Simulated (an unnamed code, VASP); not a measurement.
## W2N in two plane-wave programs

One calculation is typed for both programs; each brings its own data sets. How far apart do they land? The cell is taken from a series of runs on this material, whose earlier steps may have relaxed, scaled, displaced or heated it; both programs get it as it stands.

Program: the unnamed code. Level of theory: plane waves, with VASP 6.6.1 beside it; PBE. Results are calculated unless marked as measured.

## 1. The starting structure

The cell holds 3 atoms: 1 N and 2 W. Cell: a = 2.724 Å, b = 2.724 Å, c = 29.624 Å, α = 90.0°, β = 90.0°, γ = 120.0°. Vacuum lies along c.

## 2. VASP: zone-centre phonons, PBE

Second derivatives magnify differences that forces hide, and they need a tight electronic threshold.

Lines of VASP's logs that name or quote its potential files are left out.

Input file INCAR:

```
SYSTEM = W2N
PREC = Accurate
ENCUT = 600
EDIFF = 1E-08
NELM = 120
ISMEAR = 1
SIGMA = 0.2
LREAL = .FALSE.
ALGO = Normal
GGA = PE
NBANDS = 14
LASPH = .TRUE.
LORBIT = 11
LWAVE = .FALSE.
LCHARG = .FALSE.
ISIF = 2
LDIPOL = .TRUE.
IDIPOL = 3
DIPOL = 0.5 0.5 0.338
LVHAR = .TRUE.
IBRION = 8
GGA_COMPAT = .FALSE.
NELMDL = -8
KPAR = 2
```

Input file POSCAR:

```
W2N
1.0
    2.7240801518      0.0000000000      0.0000000000
   -1.3620400759      2.3591226134      0.0000000000
    0.0000000000      0.0000000000     29.6237063742
N W
1 2
Direct
    0.0000000000      0.0000000000      0.3375674831
    0.3333333333      0.6666666667      0.3878861411
    0.6666666667      0.3333333333      0.2872488251
```

Input file KPOINTS:

```
Automatic mesh
0
Gamma
18 18 1
0 0 0
```

Potentials, in the order of the species: N and W (PBE family, release 64).

Command:

```
$ mpirun -np 2 vasp_std
```

Numbers of over 12 decimals in the logs are rounded to 6 here.

The log of the run:

```text
[banner, memory and clock lines left out]
running    2 mpi-ranks, on    1 nodes
 distrk:  each k-point on    1 cores,    2 groups
 distr:  one band on    1 cores,    1 groups

 POSCAR found type information on POSCAR N W
 POSCAR found :  2 types and       3 ions
 LDA part: xc-table for (Slater+PW92), standard interpolation
 POSCAR, INCAR and KPOINTS ok, starting setup
 FFT: planning ... GRIDC
 FFT: planning ... GRID_SOFT
 FFT: planning ... GRID
 WAVECAR not read
 entering main loop
       N       E                     dE             d eps       ncg     rms          rms(c)
DAV:   1     0.127570844682E+03    0.12757E+03   -0.60236E+03  1044   0.960E+02
DAV:   2    -0.183677558054E+02   -0.14594E+03   -0.13804E+03  1832   0.202E+02
DAV:   3    -0.344419833756E+02   -0.16074E+02   -0.15716E+02  1460   0.820E+01
DAV:   4    -0.349281951266E+02   -0.48621E+00   -0.48216E+00  1470   0.164E+01
DAV:   5    -0.349420844763E+02   -0.13889E-01   -0.13877E-01  1436   0.230E+00
DAV:   6    -0.349427644148E+02   -0.67994E-03   -0.67980E-03  1576   0.414E-01
DAV:   7    -0.349427725458E+02   -0.81310E-05   -0.81310E-05  1472   0.436E-02
DAV:   8    -0.349427728297E+02   -0.28389E-06   -0.28386E-06  1546   0.590E-03    0.338E+01
DAV:   9    -0.319538091397E+02    0.29890E+01   -0.13850E+01  1558   0.273E+01    0.137E+01
DAV:  10    -0.315983201799E+02    0.35549E+00   -0.25861E+00  1440   0.135E+01    0.796E+00
DAV:  11    -0.314684315212E+02    0.12989E+00   -0.59569E-01  1486   0.649E+00    0.114E+00
DAV:  12    -0.314603126569E+02    0.81189E-02   -0.43706E-02  1322   0.172E+00    0.641E-01
DAV:  13    -0.314595727362E+02    0.73992E-03   -0.37778E-03  1406   0.449E-01    0.882E-02
DAV:  14    -0.314594095659E+02    0.16317E-03   -0.35069E-04  1464   0.157E-01    0.498E-02
[...]
DAV:  22    -0.314595156332E+02   -0.55509E-05   -0.17401E-07  1144   0.128E-03    0.401E-04
DAV:  23    -0.314595192689E+02   -0.36357E-05   -0.11821E-07  1092   0.958E-04    0.254E-04
DAV:  24    -0.314595205031E+02   -0.12341E-05   -0.32539E-08  1032   0.536E-04    0.206E-04
DAV:  25    -0.314595209094E+02   -0.40633E-06   -0.56381E-09   932   0.369E-04    0.459E-05
DAV:  26    -0.314595210483E+02   -0.13891E-06   -0.18568E-09   814   0.186E-04    0.104E-04
DAV:  27    -0.314595210865E+02   -0.38217E-07   -0.44061E-10   722   0.100E-04    0.260E-05
DAV:  28    -0.314595211022E+02   -0.15692E-07   -0.14789E-10   644   0.626E-05    0.266E-05
DAV:  29    -0.314595211077E+02   -0.54952E-08   -0.18957E-11   584   0.302E-05
   1 F= -.31459521E+02 E0= -.31459737E+02  d E =0.648747E-03
 Linear response reoptimize wavefunctions to high precision
DAV:   1    -0.314595211108E+02   -0.31114E-08    0.66293E-12   800   0.198E-05
DAV:   2    -0.314595211108E+02    0.28194E-10    0.30085E-11   584   0.798E-06
 Linear response DOF=           4
 Linear response progress:
  Degree of freedom:   1/  4
       N       E                     dE             d eps       ncg     rms          rms(c)
RMM:   1    -0.225774737087E+00   -0.22577E+00    0.16381E-01  5637   0.315E+00
RMM:   2    -0.223995996476E+00    0.17787E-02   -0.94749E-03  4093   0.671E-01    0.237E-01
RMM:   3    -0.225184023813E+00   -0.11880E-02   -0.12040E-03  4193   0.195E-01    0.129E-01
RMM:   4    -0.226829767483E+00   -0.16457E-02   -0.50585E-04  3879   0.147E-01    0.261E-02
RMM:   5    -0.226810547329E+00    0.19220E-04   -0.44474E-05  4601   0.388E-02    0.428E-03
RMM:   6    -0.226750254763E+00    0.60293E-04   -0.50408E-06  4467   0.848E-03    0.900E-04
RMM:   7    -0.226740783937E+00    0.94708E-05   -0.12841E-06  4712   0.182E-03    0.352E-04
RMM:   8    -0.226740319324E+00    0.46461E-06   -0.34606E-07  4762   0.481E-04    0.956E-05
RMM:   9    -0.226740702469E+00   -0.38315E-06   -0.18390E-07  4806   0.150E-04    0.236E-05
RMM:  10    -0.226740477824E+00    0.22465E-06   -0.93677E-08  4770   0.552E-05    0.718E-06
RMM:  11    -0.226740574663E+00   -0.96839E-07   -0.53057E-08  4584   0.253E-05    0.128E-06
RMM:  12    -0.226740562052E+00    0.12611E-07   -0.38311E-08  4952   0.122E-05    0.638E-07
RMM:  13    -0.226740565198E+00   -0.31462E-08   -0.21465E-09  3668   0.842E-06    0.297E-07
 first order change of Fermi-energy   0.25974E-02
 force on displaced ion       1 direction 1 :  -6.089   0.000   0.000
 Linear response progress:
  Degree of freedom:   2/  4
       N       E                     dE             d eps       ncg     rms          rms(c)
RMM:   1    -0.295021871951E+00   -0.29502E+00    0.13484E-01  2660   0.367E+00
RMM:   2    -0.297490533317E+00   -0.24687E-02   -0.14197E-02  1647   0.974E-01    0.920E-01
RMM:   3    -0.559011825785E+00   -0.26152E+00   -0.22012E-01  2201   0.189E+00    0.224E+00
RMM:   4    -0.272634163266E+00    0.28638E+00   -0.12667E-01  2096   0.154E+00    0.397E-01
RMM:   5    -0.273288592855E+00   -0.65443E-03   -0.28201E-03  1719   0.291E-01    0.126E-01
RMM:   6    -0.273210965149E+00    0.77628E-04   -0.26981E-04  1635   0.925E-02    0.170E-02
RMM:   7    -0.273087216054E+00    0.12375E-03   -0.18894E-05  1825   0.201E-02    0.765E-03
RMM:   8    -0.273069948622E+00    0.17267E-04   -0.67250E-06  1806   0.818E-03    0.343E-03
RMM:   9    -0.273093666486E+00   -0.23718E-04   -0.42075E-06  1839   0.409E-03    0.135E-03
RMM:  10    -0.273115741805E+00   -0.22075E-04   -0.35225E-06  1789   0.350E-03    0.751E-04
RMM:  11    -0.273122821059E+00   -0.70793E-05   -0.76490E-08  1898   0.217E-03    0.425E-04
RMM:  12    -0.273123726365E+00   -0.90531E-06   -0.12671E-06  1908   0.152E-03    0.253E-04
RMM:  13    -0.273120701221E+00    0.30251E-05   -0.51293E-07  1902   0.112E-03    0.216E-04
RMM:  14    -0.273118537718E+00    0.21635E-05    0.74165E-07  1872   0.510E-04    0.111E-04
RMM:  15    -0.273116878448E+00    0.16593E-05   -0.25220E-07  1866   0.374E-04    0.421E-05
RMM:  16    -0.273116281336E+00    0.59711E-06    0.19079E-07  1842   0.145E-04    0.198E-05
RMM:  17    -0.273115874771E+00    0.40656E-06    0.44977E-08  1837   0.112E-04    0.723E-06
RMM:  18    -0.273115902834E+00   -0.28063E-07    0.78757E-09  1890   0.401E-05    0.654E-06
RMM:  19    -0.273116012769E+00   -0.10993E-06   -0.34156E-08  1742   0.376E-05    0.807E-06
RMM:  20    -0.273116213247E+00   -0.20048E-06   -0.20472E-08  1849   0.186E-05    0.551E-06
RMM:  21    -0.273116381615E+00   -0.16837E-06   -0.14861E-08  1696   0.159E-05    0.227E-06
RMM:  22    -0.273116442117E+00   -0.60502E-07   -0.45810E-09  1777   0.111E-05    0.535E-07
RMM:  23    -0.273116453372E+00   -0.11255E-07   -0.95607E-10  1494   0.735E-06    0.433E-07
RMM:  24    -0.273116459179E+00   -0.58074E-08   -0.25853E-09  1382   0.717E-06    0.145E-07
 first order change of Fermi-energy   0.49599E-02
 force on displaced ion       1 direction 3 :   0.000  -0.000 -12.564
 Linear response progress:
  Degree of freedom:   3/  4
       N       E                     dE             d eps       ncg     rms          rms(c)
RMM:   1    -0.109739523398E+00   -0.10974E+00   -0.97465E-02  7684   0.204E+00
RMM:   2    -0.107041262988E+00    0.26983E-02   -0.36184E-03  7043   0.409E-01    0.194E-01
RMM:   3    -0.105938509189E+00    0.11028E-02   -0.54584E-04  7436   0.131E-01    0.114E-01
RMM:   4    -0.105316295175E+00    0.62221E-03   -0.63755E-04  7394   0.153E-01    0.196E-02
RMM:   5    -0.105323540156E+00   -0.72450E-05   -0.28516E-05  8339   0.203E-02    0.489E-03
RMM:   6    -0.105323386976E+00    0.15318E-06   -0.29903E-06  8198   0.725E-03    0.438E-03
RMM:   7    -0.105322012315E+00    0.13747E-05   -0.34079E-07  7898   0.336E-03    0.788E-04
RMM:   8    -0.105320593281E+00    0.14190E-05   -0.75504E-08  8650   0.111E-03    0.176E-04
RMM:   9    -0.105320291079E+00    0.30220E-06   -0.14230E-07  8877   0.283E-04    0.718E-05
RMM:  10    -0.105320169463E+00    0.12162E-06    0.35116E-08  8563   0.111E-04    0.190E-05
RMM:  11    -0.105320171428E+00   -0.19647E-08    0.30018E-08  9048   0.400E-05    0.658E-06
 first order change of Fermi-energy   0.18076E-03
 force on displaced ion       2 direction 1 :  -4.306   0.001   0.000
 Linear response progress:
  Degree of freedom:   4/  4
       N       E                     dE             d eps       ncg     rms          rms(c)
RMM:   1    -0.195204445135E+00   -0.19520E+00    0.23935E-02  2783   0.300E+00
RMM:   2    -0.188264108241E+00    0.69403E-02   -0.14190E-02  1670   0.112E+00    0.877E-01
RMM:   3    -0.568901503458E+00   -0.38064E+00   -0.30833E-01  2247   0.229E+00    0.280E+00
RMM:   4    -0.151990088803E+00    0.41691E+00   -0.15230E-01  2018   0.170E+00    0.315E-01
RMM:   5    -0.151800939772E+00    0.18915E-03   -0.36454E-03  1831   0.308E-01    0.778E-02
RMM:   6    -0.152025253936E+00   -0.22431E-03   -0.16461E-04  1807   0.707E-02    0.272E-02
RMM:   7    -0.152127113552E+00   -0.10186E-03   -0.26447E-05  1802   0.269E-02    0.127E-02
RMM:   8    -0.152184450245E+00   -0.57337E-04   -0.18371E-05  1882   0.106E-02    0.456E-03
RMM:   9    -0.152226343846E+00   -0.41894E-04   -0.12500E-05  1921   0.493E-03    0.258E-03
RMM:  10    -0.152280488688E+00   -0.54145E-04   -0.26772E-06  1835   0.474E-03    0.105E-03
RMM:  11    -0.152288367959E+00   -0.78793E-05   -0.62030E-07  1910   0.251E-03    0.551E-04
RMM:  12    -0.152303597014E+00   -0.15229E-04    0.11790E-07  1860   0.228E-03    0.292E-04
RMM:  13    -0.152301926350E+00    0.16707E-05    0.24672E-06  1903   0.115E-03    0.162E-04
RMM:  14    -0.152299130973E+00    0.27954E-05   -0.34370E-07  1878   0.917E-04    0.818E-05
[...]
RMM:  18    -0.152295711754E+00    0.10516E-06    0.54476E-08  1827   0.764E-05    0.932E-06
RMM:  19    -0.152295793736E+00   -0.81982E-07    0.14751E-08  1841   0.433E-05    0.823E-06
RMM:  20    -0.152295902282E+00   -0.10855E-06    0.25203E-08  1802   0.215E-05    0.617E-06
RMM:  21    -0.152296183981E+00   -0.28170E-06    0.57802E-08  1801   0.203E-05    0.344E-06
RMM:  22    -0.152296323545E+00   -0.13956E-06   -0.16234E-08  1770   0.127E-05    0.210E-06
RMM:  23    -0.152296430050E+00   -0.10650E-06    0.12552E-08  1718   0.116E-05    0.461E-07
RMM:  24    -0.152296444787E+00   -0.14737E-07   -0.89874E-09  1516   0.862E-06    0.253E-07
RMM:  25    -0.152296439116E+00    0.56710E-08    0.40882E-09  1052   0.788E-06    0.901E-08
 first order change of Fermi-energy  -0.28583E+00
 force on displaced ion       2 direction 3 :   0.000  -0.000 -15.176
 Linear response finished
```

OUTCAR, selected parts (step 2):

```text
ion  position               nearest neighbor table
   1  0.000  0.000  0.338-   2 2.17   3 2.17   2 2.17   3 2.17   2 2.17   3 2.17
   2  0.333  0.667  0.388-   1 2.17   1 2.17   1 2.17   3 3.37   3 3.37   3 3.37
   3  0.667  0.333  0.287-   1 2.17   1 2.17   1 2.17   2 3.37   2 3.37   2 3.37

  LATTYP: Found a hexagonal cell.
 ALAT       =     2.7240801518
 C/A-ratio  =    10.8747557794

 Subroutine GETGRP returns: Found 12 space group operations
 (whereof  6 operations were pure point group operations)

The static configuration has the point symmetry C_3v.
 The point group associated with its full space group is D_3d.

 Found     37 irreducible k-points:

   k-points           NKPTS =     37   k-points in BZ     NKDIM =     37   number of bands    NBANDS=     14

   dimension x,y,z NGX =    24 NGY =   24 NGZ =  240
   dimension x,y,z NGXF=    48 NGYF=   48 NGZF=  480

   ENCUT  =  600.0 eV  44.10 Ry    6.64 a.u.   5.44  5.44 59.17*2*pi/ulx,y,z

   NELECT =      17.0000    total number of electrons

 k-points in reciprocal lattice and weights: Automatic mesh
   0.00000000  0.00000000  0.00000000       0.003
   0.05555556  0.00000000  0.00000000       0.019
   0.11111111  0.00000000  0.00000000       0.019
   0.16666667 -0.00000000  0.00000000       0.019
   0.22222222  0.00000000  0.00000000       0.019
   0.27777778  0.00000000  0.00000000       0.019
   0.33333333  0.00000000  0.00000000       0.019
   0.38888889  0.00000000  0.00000000       0.019
   0.44444444  0.00000000  0.00000000       0.019
[...]
0.33333333  0.27777778  0.00000000       0.037
   0.33333333  0.33333333  0.00000000       0.006

 dipolmoment           0.000000      0.000000     -0.000000 electrons x Angstroem

 average (electrostatic) potential at core
       1 -73.0862       2 -48.7639       3 -48.7639

  Total        2.6502868      2.6502868     -0.0373564      0.0000000     -0.0000000     -0.0000000
  in kB       22.3045599     22.3045599     -0.3143882      0.0000000     -0.0000000     -0.0000000
  external PRESSURE =      14.7649105 kB  Pullay stress =       0.0000000 kB

  energy-cutoff  :      600.00
  volume of cell :      190.37
      direct lattice vectors                 reciprocal lattice vectors
     2.724080152  0.000000000  0.000000000     0.367096394  0.211943202  0.000000000
    -1.362040076  2.359122613  0.000000000     0.000000000  0.423886403  0.000000000
     0.000000000  0.000000000 29.623706374     0.000000000  0.000000000  0.033756748

 POSITION                                       TOTAL-FORCE (eV/Angst)
 -----------------------------------------------------------------------------------
      0.00000      0.00000     10.00000         0.000000      0.000000      0.000000
     -0.00000      1.57275     11.49063         0.000000      0.000000     -0.000895
      1.36204      0.78637      8.50937         0.000000      0.000000      0.000895
 -----------------------------------------------------------------------------------
    total drift:                                0.000000     -0.000000     -0.000005

 Eigenvectors and eigenvalues of the dynamical matrix
 ----------------------------------------------------

   1 f  =   15.405837 THz    96.797732 2PiTHz  513.883424 cm-1    63.713396 meV
             X         Y         Z           dx          dy          dz
      0.000000  0.000000 10.000000     0.000000    0.000000    0.961556
     -0.000000  1.572748 11.490625     0.000000    0.000000   -0.194178
      1.362040  0.786374  8.509375    -0.000000   -0.000000   -0.194178

   2 f  =   10.503877 THz    65.997805 2PiTHz  350.371622 cm-1    43.440525 meV
             X         Y         Z           dx          dy          dz
      0.000000  0.000000 10.000000    -0.981514   -0.000016    0.000000
     -0.000000  1.572748 11.490625     0.135334    0.000002    0.000000
      1.362040  0.786374  8.509375     0.135334    0.000002   -0.000000

   3 f  =   10.503877 THz    65.997805 2PiTHz  350.371622 cm-1    43.440525 meV
             X         Y         Z           dx          dy          dz
      0.000000  0.000000 10.000000    -0.000016    0.981514   -0.000000
     -0.000000  1.572748 11.490625     0.000002   -0.135334    0.000000
      1.362040  0.786374  8.509375     0.000002   -0.135334    0.000000

   4 f  =    4.905160 THz    30.820030 2PiTHz  163.618530 cm-1    20.286103 meV
             X         Y         Z           dx          dy          dz
      0.000000  0.000000 10.000000    -0.000000    0.000000    0.000000
     -0.000000  1.572748 11.490625     0.000000   -0.000000   -0.707107
      1.362040  0.786374  8.509375    -0.000000    0.000000    0.707107

   5 f  =    2.721763 THz    17.101339 2PiTHz   90.788228 cm-1    11.256301 meV
             X         Y         Z           dx          dy          dz
      0.000000  0.000000 10.000000     0.000000   -0.000000    0.000000
     -0.000000  1.572748 11.490625    -0.707107    0.000124    0.000000
      1.362040  0.786374  8.509375     0.707107   -0.000124    0.000000

   6 f  =    2.721763 THz    17.101339 2PiTHz   90.788228 cm-1    11.256301 meV
             X         Y         Z           dx          dy          dz
      0.000000  0.000000 10.000000    -0.000000   -0.000000   -0.000000
     -0.000000  1.572748 11.490625    -0.000124   -0.707107   -0.000000
      1.362040  0.786374  8.509375     0.000124    0.707107   -0.000000

   7 f/i=    0.001392 THz     0.008748 2PiTHz    0.046440 cm-1     0.005758 meV
             X         Y         Z           dx          dy          dz
      0.000000  0.000000 10.000000     0.094357   -0.166516    0.000000
     -0.000000  1.572748 11.490625     0.342163   -0.603829    0.000000
      1.362040  0.786374  8.509375     0.342163   -0.603829    0.000000

   8 f/i=    0.001392 THz     0.008748 2PiTHz    0.046440 cm-1     0.005758 meV
             X         Y         Z           dx          dy          dz
      0.000000  0.000000 10.000000    -0.166516   -0.094357    0.000000
     -0.000000  1.572748 11.490625    -0.603829   -0.342163    0.000000
      1.362040  0.786374  8.509375    -0.603829   -0.342163    0.000000

   9 f/i=    1.319958 THz     8.293539 2PiTHz   44.029052 cm-1     5.458904 meV
             X         Y         Z           dx          dy          dz
      0.000000  0.000000 10.000000     0.000000   -0.000000   -0.274609
     -0.000000  1.572748 11.490625     0.000000   -0.000000   -0.679923
      1.362040  0.786374  8.509375     0.000000   -0.000000   -0.679923

 ELASTIC MODULI CONTR FROM IONIC RELAXATION (kBar)
 Direction    XX          YY          ZZ          XY          YZ          ZX
 --------------------------------------------------------------------------------
 XX        -194.2455   -176.1627   -354.3842     -0.0000     28.3625      0.0000
 YY        -176.1627   -194.2455   -354.3842      0.0000    -28.3625     -0.0000
 ZZ        -354.3842   -354.3842   -678.1068     -0.0000     -0.0000      0.0000
 XY          -0.0000      0.0000     -0.0000     -9.0414      0.0000     35.2890
 YZ          28.3625    -28.3625     -0.0000      0.0000    -88.9720     -0.0000
 ZX           0.0000     -0.0000      0.0000     35.2890     -0.0000   -137.7343
 --------------------------------------------------------------------------------

 vacuum level on the upper side and lower side of the slab         2.726         2.726
```

This run has no spin polarisation, so a moment on W, if there is one, isn't seen. Its electron count is odd, so without a moment it is a metal by construction. Energies printed during the response cycles are not total energies of the cell. The data set W keeps the semicore shell frozen, which is cheaper and a little less accurate.

## Going back: the dipole correction in a response run

The input of VASP's phonon run in step 2 combines linear response (IBRION = 8) with the dipole correction (LDIPOL). VASP doesn't warn of that, but in this version the combination can spoil the modes that move atoms along the normal. The modes show it: a free slab can be moved in any direction at no cost, so three of them must be zero, yet only two lie within 10 cm⁻¹ of zero.

The rerun leaves the dipole correction out. Changes to INCAR:

```diff
-LDIPOL = .TRUE.
-IDIPOL = 3
-DIPOL = 0.5 0.5 0.338
-LVHAR = .TRUE.
-KPAR = 2
+KPAR = 4
```

KPAR shares the k points among the ranks. The runs side by side:

| run | LDIPOL |
| --- | --- |
| first run | on |
| rerun | off |
| finite displacements | on |

The modes in cm⁻¹, with imaginary ones negative and each column sorted, so that a row need not be the same vibration throughout:

| no. | first run | rerun | finite displacements |
| --- | --- | --- | --- |
| 1 | -44.0 | -0.1 | -0.1 |
| 2 | 0.0 | 0.0 | -0.1 |
| 3 | 0.0 | 0.0 | 0.0 |
| 4 | 90.8 | 90.8 | 90.7 |
| 5 | 90.8 | 90.8 | 90.7 |
| 6 | 163.6 | 163.6 | 163.6 |
| 7 | 350.4 | 350.4 | 350.4 |
| 8 | 350.4 | 350.4 | 350.4 |
| 9 | 513.9 | 569.0 | 569.6 |

Finite displacements (IBRION = 6) are an independent check, and do work with the dipole correction. Row by row, the rerun and that check differ by at most 0.6 cm⁻¹. The first run was on 2 MPI ranks of AMD EPYC 9R45 (Zen 5), shared host. The new runs used another build of VASP 6.6.1, on 4 MPI ranks of AMD EPYC (Zen 3) in a virtual machine, shared host.

Row by row, the first run and the rerun differ most at no. 1 (-44.0 against -0.1 cm⁻¹) and no. 9 (513.9 against 569.0 cm⁻¹). The new values replace the first ones. The other numbers above are still those of the first settings.

[end of part 1 of 2]

[Lines on the potential files, build, host, timing and source positions are cut from VASP's logs without a mark.]

[Logs are printed without paths, hosts, clocks, repeated set-up lines and the standing remarks that a program may print on its own settings, such as how far it seeks lower states.]

[Hosts, paths, dates, database ids (printed as entryN), source tags and the programs' standing remarks are cut or masked in the printed files.]

[VASP runs that did not converge can be left out without a line of their own.]
